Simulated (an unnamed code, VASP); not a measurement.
# Cross-check of MoS2 between VASP and the unnamed code, part 2 of 3

Aim: how closely do two programs agree when they are given the same cell, functional and k mesh? The cell is taken from a series of runs on this material, whose earlier steps may have relaxed, scaled, displaced or heated it; both programs get it as it stands.

VASP 6.6.1 and the unnamed code.

So far: Starting point; the unnamed code: zone-centre phonons, PBEsol, pair 1.

## 3. VASP: zone-centre phonons, PBEsol, pair 1

Level of this step: PBEsol, no spin polarisation; plane waves and PAW (Mo_sv, S) (VASP).

The same cell, functional, mesh and smearing now go to VASP, with its own data sets.

Lines of VASP's logs that name or quote its potential files are left out.

The input, INCAR:

```
SYSTEM = MoS2
PREC = Accurate
ENCUT = 500
EDIFF = 1E-08
NELM = 120
ISMEAR = 1
SIGMA = 0.2
LREAL = .FALSE.
ALGO = Normal
GGA = PS
NBANDS = 19
LASPH = .TRUE.
LORBIT = 11
LWAVE = .FALSE.
LCHARG = .FALSE.
ISIF = 2
LDIPOL = .TRUE.
IDIPOL = 3
DIPOL = 0.5 0.5 0.339
LVHAR = .TRUE.
IBRION = 8
GGA_COMPAT = .FALSE.
NELMDL = -8
KPAR = 2
```

The input, POSCAR:

```
MoS2
1.0
    3.2054007808      0.0000000000      0.0000000000
   -1.6027003904      2.7759585055      0.0000000000
    0.0000000000      0.0000000000     29.5040000000
Mo S
1 2
Direct
    0.0000000000      0.0000000000      0.3389370933
    0.3333333333      0.6666666667      0.3915817841
    0.6666666667      0.3333333333      0.2862924025
```

The input, KPOINTS:

```
Automatic mesh
0
Gamma
15 15 1
0 0 0
```

The projector-augmented-wave data sets are Mo_sv and S (PBE family, release 64).

Started as:

```sh
mpirun -np 2 vasp_std
```

Numbers of over 12 decimals in the logs are rounded to 6 here.

What it wrote:

```text
[banner, memory and clock lines left out]
running    2 mpi-ranks, on    1 nodes
 distrk:  each k-point on    1 cores,    2 groups
 distr:  one band on    1 cores,    1 groups

 POSCAR found type information on POSCAR MoS
 POSCAR found :  2 types and       3 ions
|                                                                             |
|               ----> ADVICE to this user running VASP <----                  |
|                                                                             |
|     You enforced a specific xc type in the INCAR file but a different       |
|     [... a line on the potential file left out ...]
|     I HOPE YOU KNOW WHAT YOU ARE DOING!                                     |
|                                                                             |

 LDA part: xc-table for (Slater+PW92), standard interpolation
 POSCAR, INCAR and KPOINTS ok, starting setup
 FFT: planning ... GRIDC
 FFT: planning ... GRID_SOFT
 FFT: planning ... GRID
 WAVECAR not read
 entering main loop
       N       E                     dE             d eps       ncg     rms          rms(c)
DAV:   1     0.147033289305E+03    0.14703E+03   -0.12616E+04  1450   0.993E+02
DAV:   2    -0.109753013415E+02   -0.15801E+03   -0.15517E+03  1452   0.216E+02
DAV:   3    -0.239916782822E+02   -0.13016E+02   -0.12831E+02  1364   0.564E+01
DAV:   4    -0.241780508895E+02   -0.18637E+00   -0.18331E+00  1408   0.725E+00
DAV:   5    -0.241816013993E+02   -0.35505E-02   -0.35498E-02  1400   0.991E-01
DAV:   6    -0.241817149673E+02   -0.11357E-03   -0.11357E-03  1413   0.161E-01
DAV:   7    -0.241817204919E+02   -0.55246E-05   -0.55248E-05  1422   0.315E-02
DAV:   8    -0.241817207875E+02   -0.29557E-06   -0.29505E-06  1413   0.678E-03    0.237E+01
DAV:   9    -0.231051882474E+02    0.10765E+01   -0.15250E+01  1073   0.220E+01    0.936E+00
DAV:  10    -0.229726750992E+02    0.13251E+00   -0.10704E+01  1093   0.169E+01    0.668E+00
DAV:  11    -0.225350816572E+02    0.43759E+00   -0.21938E+00  1082   0.817E+00    0.165E+00
DAV:  12    -0.225414269196E+02   -0.63453E-02   -0.98903E-02  1271   0.180E+00    0.995E-01
DAV:  13    -0.225329578210E+02    0.84691E-02   -0.54487E-02  1162   0.132E+00    0.153E-01
DAV:  14    -0.225325863276E+02    0.37149E-03   -0.18930E-03  1165   0.272E-01    0.732E-02
[...]
DAV:  23    -0.225329013181E+02   -0.98432E-05   -0.32068E-07  1191   0.208E-03    0.783E-04
DAV:  24    -0.225329049175E+02   -0.35994E-05   -0.80413E-08  1235   0.103E-03    0.486E-04
DAV:  25    -0.225329085289E+02   -0.36113E-05   -0.94109E-08  1108   0.716E-04    0.198E-04
DAV:  26    -0.225329090915E+02   -0.56265E-06   -0.57354E-09  1101   0.258E-04    0.171E-04
DAV:  27    -0.225329094754E+02   -0.38392E-06   -0.30735E-09   928   0.187E-04    0.116E-04
DAV:  28    -0.225329094882E+02   -0.12774E-07    0.63010E-10   800   0.591E-05    0.844E-05
DAV:  29    -0.225329095169E+02   -0.28697E-07    0.59866E-10   730   0.509E-05    0.332E-05
DAV:  30    -0.225329095249E+02   -0.79845E-08    0.65373E-10   747   0.300E-05
   1 F= -.22532910E+02 E0= -.22532963E+02  d E =0.159908E-03
 Linear response reoptimize wavefunctions to high precision
DAV:   1    -0.225329095271E+02   -0.22478E-08    0.71037E-10   780   0.196E-05
DAV:   2    -0.225329095272E+02   -0.90949E-11    0.74016E-10   666   0.551E-06
 Linear response DOF=           4
 Linear response progress:
  Degree of freedom:   1/  4
       N       E                     dE             d eps       ncg     rms          rms(c)
RMM:   1    -0.776629428163E+00   -0.77663E+00    0.35405E+00  2639   0.205E+01
RMM:   2    -0.572998747672E+00    0.20363E+00   -0.28123E-01  3680   0.365E+00    0.135E-01
RMM:   3    -0.572614938240E+00    0.38381E-03   -0.59402E-03  4816   0.498E-01    0.711E-02
[... 5 lines left out ...]
RMM:   9    -0.571550037557E+00    0.10443E-05    0.29662E-07  5432   0.181E-03    0.104E-04
RMM:  10    -0.571551560525E+00   -0.15230E-05   -0.90805E-08  5683   0.921E-04    0.545E-05
RMM:  11    -0.571552977118E+00   -0.14166E-05   -0.10263E-07  5271   0.513E-04    0.123E-05
RMM:  12    -0.571553166963E+00   -0.18985E-06    0.11838E-07  5957   0.274E-04    0.933E-06
RMM:  13    -0.571553512317E+00   -0.34535E-06   -0.67974E-08  5363   0.174E-04    0.230E-06
RMM:  14    -0.571553509931E+00    0.23860E-08    0.15587E-08  5985   0.107E-04    0.332E-06
 first order change of Fermi-energy   0.12202E-02
 force on displaced ion       1 direction 1 :  -6.990   0.000   0.000
 Linear response progress:
  Degree of freedom:   2/  4
       N       E                     dE             d eps       ncg     rms          rms(c)
RMM:   1    -0.916472802268E+00   -0.91647E+00    0.42345E+00  1284   0.203E+01
RMM:   2    -0.746636062260E+00    0.16984E+00   -0.28119E-01  1683   0.349E+00    0.553E-01
RMM:   3    -0.724456975165E+00    0.22179E-01   -0.10651E-01  1975   0.119E+00    0.402E-01
RMM:   4    -0.714743066764E+00    0.97139E-02   -0.83539E-03  1794   0.417E-01    0.137E-01
RMM:   5    -0.714378239763E+00    0.36483E-03   -0.17039E-03  1993   0.161E-01    0.930E-02
RMM:   6    -0.714680154996E+00   -0.30192E-03   -0.22794E-04  2003   0.634E-02    0.359E-02
RMM:   7    -0.714897473722E+00   -0.21732E-03   -0.89738E-05  1971   0.392E-02    0.120E-02
RMM:   8    -0.714946649223E+00   -0.49176E-04   -0.10437E-05  2113   0.147E-02    0.828E-03
RMM:   9    -0.715214423263E+00   -0.26777E-03   -0.21858E-05  1793   0.173E-02    0.480E-03
RMM:  10    -0.715260134528E+00   -0.45711E-04   -0.67507E-06  2078   0.655E-03    0.239E-03
RMM:  11    -0.715341781944E+00   -0.81647E-04   -0.56052E-06  1919   0.667E-03    0.235E-03
RMM:  12    -0.715373476716E+00   -0.31695E-04   -0.23233E-07  2071   0.304E-03    0.105E-03
RMM:  13    -0.715378573895E+00   -0.50972E-05   -0.15999E-06  1931   0.318E-03    0.533E-04
RMM:  14    -0.715376523451E+00    0.20504E-05    0.17880E-06  2170   0.783E-04    0.389E-04
[...]
RMM:  20    -0.715348372914E+00    0.27585E-07    0.62655E-09  2033   0.611E-05    0.739E-06
RMM:  21    -0.715348289485E+00    0.83429E-07   -0.34796E-08  1938   0.639E-05    0.423E-06
RMM:  22    -0.715348552270E+00   -0.26278E-06    0.20290E-10  1908   0.457E-05    0.411E-06
RMM:  23    -0.715348886939E+00   -0.33467E-06   -0.77959E-09  1934   0.396E-05    0.295E-06
RMM:  24    -0.715349176232E+00   -0.28929E-06    0.41196E-08  1885   0.374E-05    0.158E-06
RMM:  25    -0.715349256109E+00   -0.79877E-07   -0.25956E-09  1862   0.342E-05    0.690E-07
RMM:  26    -0.715349282797E+00   -0.26688E-07   -0.52670E-09  1807   0.331E-05    0.352E-07
RMM:  27    -0.715349286515E+00   -0.37180E-08   -0.12037E-08  1455   0.319E-05    0.245E-07
 first order change of Fermi-energy   0.22449E+00
 force on displaced ion       1 direction 3 :   0.000  -0.000 -55.120
 Linear response progress:
  Degree of freedom:   3/  4
       N       E                     dE             d eps       ncg     rms          rms(c)
RMM:   1    -0.106034729973E+00   -0.10603E+00   -0.12605E-01 10666   0.176E+00
RMM:   2    -0.922680993989E-01    0.13767E-01   -0.12500E-02  7245   0.561E-01    0.121E-01
RMM:   3    -0.926862049329E-01   -0.41811E-03   -0.58894E-04  7095   0.127E-01    0.668E-02
RMM:   4    -0.929830485100E-01   -0.29684E-03   -0.10259E-04  7371   0.540E-02    0.134E-02
RMM:   5    -0.929648472578E-01    0.18201E-04   -0.45171E-06  7748   0.127E-02    0.581E-03
RMM:   6    -0.929459456283E-01    0.18902E-04   -0.76192E-07  7645   0.418E-03    0.222E-03
RMM:   7    -0.929560363871E-01   -0.10091E-04   -0.23866E-07  7192   0.173E-03    0.823E-04
RMM:   8    -0.929569758079E-01   -0.93942E-06    0.18457E-08  7449   0.711E-04    0.286E-04
RMM:   9    -0.929565052396E-01    0.47057E-06    0.24585E-08  8308   0.219E-04    0.109E-04
RMM:  10    -0.929561044745E-01    0.40077E-06   -0.14774E-08  7679   0.951E-05    0.202E-05
RMM:  11    -0.929561344864E-01   -0.30012E-07   -0.22192E-09  8367   0.528E-05    0.525E-06
RMM:  12    -0.929561510067E-01   -0.16520E-07    0.35475E-08  8131   0.353E-05    0.326E-06
RMM:  13    -0.929561631227E-01   -0.12116E-07    0.31612E-08  7497   0.325E-05    0.111E-06
RMM:  14    -0.929561555374E-01    0.75853E-08    0.26684E-08  6653   0.302E-05    0.458E-07
 first order change of Fermi-energy   0.17869E-03
 force on displaced ion       2 direction 1 :  -5.741   0.022  -0.002
 Linear response progress:
  Degree of freedom:   4/  4
       N       E                     dE             d eps       ncg     rms          rms(c)
RMM:   1    -0.208700682825E+00   -0.20870E+00   -0.29068E-01  2653   0.229E+00
RMM:   2    -0.151619469898E+00    0.57081E-01   -0.23798E-02  1743   0.811E-01    0.408E-01
RMM:   3    -0.147812531924E+00    0.38069E-02   -0.20921E-02  1790   0.485E-01    0.307E-01
RMM:   4    -0.145852106995E+00    0.19604E-02   -0.19518E-03  1570   0.196E-01    0.147E-01
RMM:   5    -0.146064723271E+00   -0.21262E-03   -0.28618E-04  1632   0.834E-02    0.637E-02
RMM:   6    -0.146268045264E+00   -0.20332E-03   -0.97587E-05  1633   0.568E-02    0.287E-02
RMM:   7    -0.146300463544E+00   -0.32418E-04   -0.19068E-05  1644   0.278E-02    0.112E-02
RMM:   8    -0.146403016754E+00   -0.10255E-03   -0.44474E-06  1816   0.101E-02    0.288E-03
RMM:   9    -0.146423333878E+00   -0.20317E-04   -0.47051E-07  1721   0.254E-03    0.205E-03
RMM:  10    -0.146493696706E+00   -0.70363E-04   -0.24370E-06  1687   0.445E-03    0.912E-04
RMM:  11    -0.146513640792E+00   -0.19944E-04   -0.33475E-07  1708   0.184E-03    0.685E-04
RMM:  12    -0.146531232148E+00   -0.17591E-04   -0.11837E-06  1788   0.193E-03    0.303E-04
RMM:  13    -0.146529527175E+00    0.17050E-05   -0.55031E-07  1768   0.574E-04    0.186E-04
RMM:  14    -0.146531334607E+00   -0.18074E-05   -0.35890E-07  1878   0.101E-03    0.827E-05
[...]
RMM:  19    -0.146524977338E+00    0.31190E-06   -0.11732E-07  1813   0.673E-05    0.441E-06
RMM:  20    -0.146524886551E+00    0.90787E-07   -0.24002E-08  1778   0.549E-05    0.122E-06
RMM:  21    -0.146524932912E+00   -0.46361E-07   -0.30886E-08  1626   0.411E-05    0.945E-07
RMM:  22    -0.146524989271E+00   -0.56360E-07    0.86089E-08  1574   0.387E-05    0.905E-07
RMM:  23    -0.146525046891E+00   -0.57620E-07   -0.78473E-08  1519   0.367E-05    0.121E-06
RMM:  24    -0.146525115766E+00   -0.68875E-07    0.11620E-07  1544   0.363E-05    0.540E-07
RMM:  25    -0.146525160582E+00   -0.44816E-07   -0.28803E-08  1587   0.367E-05    0.585E-07
RMM:  26    -0.146525162415E+00   -0.18335E-08   -0.24153E-08  1200   0.353E-05    0.311E-07
 first order change of Fermi-energy  -0.23600E+00
 force on displaced ion       2 direction 3 :  -0.000   0.000  -6.262
 Linear response finished
```

Parts of OUTCAR (step 3):

```text
ion  position               nearest neighbor table
   1  0.000  0.000  0.339-   3 2.42   2 2.42   3 2.42   2 2.42   3 2.42   2 2.42
   2  0.333  0.667  0.392-   1 2.42   1 2.42   1 2.42
   3  0.667  0.333  0.286-   1 2.42   1 2.42   1 2.42

  LATTYP: Found a hexagonal cell.
 ALAT       =     3.2054007808
 C/A-ratio  =     9.2044652191

 Subroutine GETGRP returns: Found 12 space group operations
 (whereof  6 operations were pure point group operations)

The static configuration has the point symmetry C_3v.
 The point group associated with its full space group is D_3d.

 Found     27 irreducible k-points:

   k-points           NKPTS =     27   k-points in BZ     NKDIM =     27   number of bands    NBANDS=     19

   dimension x,y,z NGX =    24 NGY =   24 NGZ =  216
   dimension x,y,z NGXF=    48 NGYF=   48 NGZF=  432

   ENCUT  =  500.0 eV  36.75 Ry    6.06 a.u.   5.84  5.84 53.79*2*pi/ulx,y,z

   NELECT =      26.0000    total number of electrons

 k-points in reciprocal lattice and weights: Automatic mesh
   0.00000000  0.00000000  0.00000000       0.004
   0.06666667  0.00000000  0.00000000       0.027
   0.13333333  0.00000000  0.00000000       0.027
   0.20000000  0.00000000  0.00000000       0.027
   0.26666667  0.00000000  0.00000000       0.027
   0.33333333  0.00000000  0.00000000       0.027
   0.40000000  0.00000000  0.00000000       0.027
   0.46666667 -0.00000000  0.00000000       0.027
   0.06666667  0.06666667  0.00000000       0.027
[...]
0.33333333  0.26666667  0.00000000       0.053
   0.33333333  0.33333333  0.00000000       0.009

 dipolmoment           0.000000      0.000000     -0.000000 electrons x Angstroem

 average (electrostatic) potential at core
       1 -84.8140       2 -94.6047       3 -94.6047

  Total       -1.2560663     -1.2560663     -0.0075708      0.0000000      0.0000000     -0.0000000
  in kB       -7.6656139     -7.6656139     -0.0462037      0.0000000      0.0000000     -0.0000000
  external PRESSURE =      -5.1258105 kB  Pullay stress =       0.0000000 kB

  energy-cutoff  :      500.00
  volume of cell :      262.53
      direct lattice vectors                 reciprocal lattice vectors
     3.205400781  0.000000000  0.000000000     0.311973469  0.180117966  0.000000000
    -1.602700390  2.775958505  0.000000000     0.000000000  0.360235932  0.000000000
     0.000000000  0.000000000 29.504000000     0.000000000  0.000000000  0.033893709

 POSITION                                       TOTAL-FORCE (eV/Angst)
 -----------------------------------------------------------------------------------
      0.00000      0.00000     10.00000         0.000000      0.000000     -0.000000
     -0.00000      1.85064     11.55323        -0.000000     -0.000000      0.005165
      1.60270      0.92532      8.44677         0.000000     -0.000000     -0.005165
 -----------------------------------------------------------------------------------
    total drift:                                0.000000      0.000000     -0.000016

 Eigenvectors and eigenvalues of the dynamical matrix
 ----------------------------------------------------

   1 f  =   13.132624 THz    82.514708 2PiTHz  438.057174 cm-1    54.312143 meV
             X         Y         Z           dx          dy          dz
      0.000000  0.000000 10.000000     0.000000    0.000000    0.925398
     -0.000000  1.850639 11.553229     0.000000    0.000000   -0.267991
      1.602700  0.925320  8.446771    -0.000000   -0.000000   -0.267991

   2 f  =   10.680629 THz    67.108369 2PiTHz  356.267421 cm-1    44.171511 meV
             X         Y         Z           dx          dy          dz
      0.000000  0.000000 10.000000     0.000000    0.000000   -0.000000
     -0.000000  1.850639 11.553229     0.000000    0.000000   -0.707107
      1.602700  0.925320  8.446771    -0.000000   -0.000000    0.707107

   3 f  =    7.777360 THz    48.866596 2PiTHz  259.424814 cm-1    32.164563 meV
             X         Y         Z           dx          dy          dz
      0.000000  0.000000 10.000000     0.000000   -0.000000    0.000000
     -0.000000  1.850639 11.553229     0.000007   -0.707107   -0.000000
      1.602700  0.925320  8.446771    -0.000007    0.707107    0.000000

   4 f  =    7.777360 THz    48.866596 2PiTHz  259.424814 cm-1    32.164563 meV
             X         Y         Z           dx          dy          dz
      0.000000  0.000000 10.000000    -0.000000   -0.000000   -0.000000
     -0.000000  1.850639 11.553229     0.707107    0.000007    0.000000
      1.602700  0.925320  8.446771    -0.707107   -0.000007   -0.000000

   5 f  =    6.695300 THz    42.067808 2PiTHz  223.331153 cm-1    27.689521 meV
             X         Y         Z           dx          dy          dz
      0.000000  0.000000 10.000000     0.000007   -0.630250    0.000000
     -0.000000  1.850639 11.553229    -0.000006    0.548992   -0.000000
      1.602700  0.925320  8.446771    -0.000006    0.548992    0.000000

   6 f  =    6.695300 THz    42.067808 2PiTHz  223.331153 cm-1    27.689521 meV
             X         Y         Z           dx          dy          dz
      0.000000  0.000000 10.000000    -0.630250   -0.000007    0.000000
     -0.000000  1.850639 11.553229     0.548992    0.000006   -0.000000
      1.602700  0.925320  8.446771     0.548992    0.000006    0.000000

   7 f/i=    0.023447 THz     0.147321 2PiTHz    0.782103 cm-1     0.096968 meV
             X         Y         Z           dx          dy          dz
      0.000000  0.000000 10.000000    -0.263130    0.730443    0.000000
     -0.000000  1.850639 11.553229    -0.151038    0.419279    0.000000
      1.602700  0.925320  8.446771    -0.151038    0.419279    0.000000

   8 f/i=    0.023447 THz     0.147321 2PiTHz    0.782103 cm-1     0.096968 meV
             X         Y         Z           dx          dy          dz
      0.000000  0.000000 10.000000    -0.730443   -0.263130   -0.000000
     -0.000000  1.850639 11.553229    -0.419279   -0.151038    0.000000
      1.602700  0.925320  8.446771    -0.419279   -0.151038   -0.000000

   9 f/i=    7.118341 THz    44.725858 2PiTHz  237.442312 cm-1    29.439081 meV
             X         Y         Z           dx          dy          dz
      0.000000  0.000000 10.000000     0.000000    0.000000   -0.378997
     -0.000000  1.850639 11.553229     0.000000    0.000000   -0.654355
      1.602700  0.925320  8.446771     0.000000    0.000000   -0.654355

 ELASTIC MODULI CONTR FROM IONIC RELAXATION (kBar)
 Direction    XX          YY          ZZ          XY          YZ          ZX
 --------------------------------------------------------------------------------
 XX        -191.5138   -117.2305   -267.8991     -0.0000     96.4146      0.0000
 YY        -117.2305   -191.5138   -267.8991     -0.0000    -96.4146      0.0000
 ZZ        -267.8991   -267.8991   -464.9149     -0.0000     -0.0000      0.0000
 XY          -0.0000     -0.0000     -0.0000    -37.1416     -0.0000     85.1689
 YZ          96.4146    -96.4146     -0.0000     -0.0000   -250.2789      0.0000
 ZX           0.0000      0.0000      0.0000     85.1689      0.0000   -195.2996
 --------------------------------------------------------------------------------

 vacuum level on the upper side and lower side of the slab         2.607         2.607
```

This run has no spin polarisation, so a moment on Mo, if there is one, isn't seen. The PAW data sets were made with PBE, which is usual practice but a small mismatch for other functionals.

## 4. Side by side

Known differences besides the potentials themselves: the unnamed code cuts the interaction across the vacuum, VASP repeats the sheet with a dipole correction (LDIPOL); the cutoff is 420 eV in the unnamed code and 500 eV in VASP; the unnamed code makes its cores anew for this functional, VASP keeps those of its PBE data sets. Total energies have different zeros and are not compared.

Both answers:

| quantity | unnamed code | VASP | difference |
| --- | --- | --- | --- |
| frequency 1 of the sorted lists (cm⁻¹) | 0.0 | -237.4 | +237.4 |

That frequency is where the two lists differ most. Here are all the zone-centre modes by rising frequency (cm⁻¹; imaginary ones negative). Three are rigid translations and should lie at zero:

| program | modes |
| --- | --- |
| unnamed code | 0.0, 0.0, 0.0, 217.5, 217.5, 259.6, 259.6, 356.0, 401.5 |
| VASP | -237.4, -0.8, -0.8, 223.3, 223.3, 259.4, 259.4, 356.3, 438.1 |

Not compared: the zone-centre modes one by one (VASP has an acoustic mode far from zero). Where the cell holds vacuum, a pressure given here is an average over it and none of the material.

## Correction: the dipole correction in a response run

The input of VASP's phonon run in step 3 combines linear response (IBRION = 8) with the dipole correction (LDIPOL). VASP doesn't warn of that, but in this version the combination can spoil the modes that move atoms along the normal. The modes show it: a free slab can be moved in any direction at no cost, so three of them must be zero, yet only two lie within 10 cm⁻¹ of zero.

The rerun leaves the dipole correction out. Changes to INCAR:

```diff
-LDIPOL = .TRUE.
-IDIPOL = 3
-DIPOL = 0.5 0.5 0.339
-LVHAR = .TRUE.
-KPAR = 2
+KPAR = 4
```

KPAR shares the k points among the ranks. Before and after:

| run | LDIPOL |
| --- | --- |
| first run | on |
| rerun | off |
| finite displacements | on |

The modes in cm⁻¹, with imaginary ones negative and each column sorted, so that a row need not be the same vibration throughout:

| no. | first run | rerun | finite displacements | unnamed code, unchanged |
| --- | --- | --- | --- | --- |
| 1 | -237.4 | -0.8 | -0.2 | 0.0 |
| 2 | -0.8 | -0.8 | -0.2 | 0.0 |
| 3 | -0.8 | -0.2 | -0.1 | 0.0 |
| 4 | 223.3 | 223.3 | 217.4 | 217.5 |
| 5 | 223.3 | 223.3 | 217.4 | 217.5 |
| 6 | 259.4 | 259.4 | 259.6 | 259.6 |
| 7 | 259.4 | 259.4 | 259.6 | 259.6 |
| 8 | 356.3 | 356.0 | 355.8 | 356.0 |
| 9 | 438.1 | 401.7 | 401.7 | 401.5 |

Finite displacements (IBRION = 6) are an independent check, and do work with the dipole correction. Row by row, the rerun and that check differ most at no. 4 (223.3 against 217.4 cm⁻¹) and no. 5 (223.3 against 217.4 cm⁻¹). Where the two methods differ, the frequency stays in doubt. The first run was on 2 MPI ranks of Intel Xeon 6975P-C (Granite Rapids), shared host. The new runs used another build of VASP 6.6.1, on 4 MPI ranks of AMD EPYC (Zen 4) in a virtual machine, shared host.

Row by row, the first run and the rerun differ most at no. 1 (-237.4 against -0.8 cm⁻¹) and no. 9 (438.1 against 401.7 cm⁻¹). Row by row, the rerun and the unnamed code differ most at no. 4 (223.3 against 217.5 cm⁻¹) and no. 5 (223.3 against 217.5 cm⁻¹). These values supersede the first ones. Other numbers and conclusions above still rest on the first settings, and may be off too.

(Part 2 of 3 ends here.)

[Lines on the potential files, build, host, timing and source positions are cut from VASP's logs without a mark.]

[Logs are printed without paths, hosts, clocks, repeated set-up lines and the standing remarks that a program may print on its own settings, such as how far it seeks lower states.]

[Hosts, paths, dates, database ids (printed as entryN), source tags and the programs' standing remarks are cut or masked in the printed files.]

[VASP runs that did not converge can be left out without a line of their own.]
